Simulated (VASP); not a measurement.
**CuCl: G0W0 quasiparticle levels with PBE**

CuCl:

```
CELL_PARAMETERS angstrom
0.00000 2.71000 2.71000
2.71000 0.00000 2.71000
2.71000 2.71000 0.00000
ATOMIC_POSITIONS crystal
Cu 0.00000 0.00000 0.00000
Cl 0.25000 0.25000 0.25000
```

* Program: VASP 6.6.1
* Task: G0W0 quasiparticle levels
* Functional: PBE
* Potentials or basis: VASP PAW PBE potentials, release 64 (Cu_GW, Cl_GW)
* Cutoff: 500 eV
* k mesh: 2 × 2 × 2
* Occupations: gaussian, width 0.01 eV
* Spin: no spin polarisation
* Dipole correction: no
* GW scheme: G0W0
* GW iterations: 1
* Cutoff of the response function: 113.3
* Frequency points: 48
* Empty bands: 187
* Further INCAR settings: ALGO = EVGW0; EDIFF = 1e-08; NBANDS = 196

```
Band gap on the k mesh, mean-field level : 0.62 eV, direct
Quasiparticle gap                        : 1.29 eV
Least direct quasiparticle gap           : 1.29 eV
```

Mean-field levels at points of the mesh, in eV from the valence-band top:
| k point | band 5 | band 6 | band 7 | band 8 | band 9 | band 10 | band 11 | band 12 | band 13 |
| --- | --- | --- | --- | --- | --- | --- | --- | --- | --- |
| (0.00, 0.00, 0.00) | -1.55 | -1.55 | 0.00 | 0.00 | 0.00 | 0.62 | 6.73 | 6.73 | 6.73 |
| (0.50, 0.00, 0.00) | -1.48 | -1.48 | -1.42 | -0.58 | -0.58 | 2.95 | 6.92 | 7.15 | 7.15 |
| (0.50, 0.50, 0.00) | -1.66 | -1.43 | -1.37 | -1.15 | -1.15 | 3.48 | 4.50 | 8.90 | 11.01 |

It took 52 s on 1 thread of Intel Xeon 8259CL, with other jobs on the host, peak memory 0.25 GiB.

Caveat: the k points lie up to 1.00 Å⁻¹ apart; screening cutoff and mesh are small and nothing is extrapolated, so the quasiparticle values aren't converged.

Refining the calculation:

There is a warning in the output of the VASP run above:

```
Automatic setting of frequency mesh for GW failed. Frequency mesh
properly not suitable for determining QP energies. Consider
increasing number of kpoints.
```

The frequency grid, with NOMEGA = 48 and OMEGAMAX left to VASP, is too coarse for a Kohn–Sham gap of 0.62 eV. The warning speaks of k-points, but it appears when OMEGAMAX/NOMEGA is more than about half the Kohn–Sham gap, and a denser frequency grid ends it on the same k mesh.

The run was repeated with these lines in the INCAR, all else as before:

```
NOMEGA = 112
OMEGAMAX = 30
```

The warning no longer appears. A third run, with NOMEGA = 208, tests whether that is enough.

|  | first run | second run | third run |
| --- | --- | --- | --- |
| quasiparticle gap (eV) | 1.29 | 1.22 | 1.15 |

The gap is not yet settled: the two finer grids differ by 0.07 eV. VASP's default broadening (CSHIFT) shrinks with the grid's spacing, so finer grids also sharpen the poles, and the three values, 1.15 to 1.29 eV, show the uncertainty from this source. The k mesh, the bands and the response cutoff are unchanged, so this says nothing about their convergence.

All runs used VASP 6.6.1, the later ones in a build with local bug fixes that don't change this comparison. The second took 30 s on one core of an Intel Xeon Platinum 8375C, on a shared host.

The run was started with:

```sh
cat potpaw_PBE.64/Cu_GW/POTCAR potpaw_PBE.64/Cl_GW/POTCAR > POTCAR
cp INCAR.step1 INCAR
mpirun -np 1 vasp_std > vasp.out
cp INCAR.step2 INCAR
mpirun -np 1 vasp_std > vasp.out
cp INCAR.step3 INCAR
mpirun -np 1 vasp_std > vasp.out
```
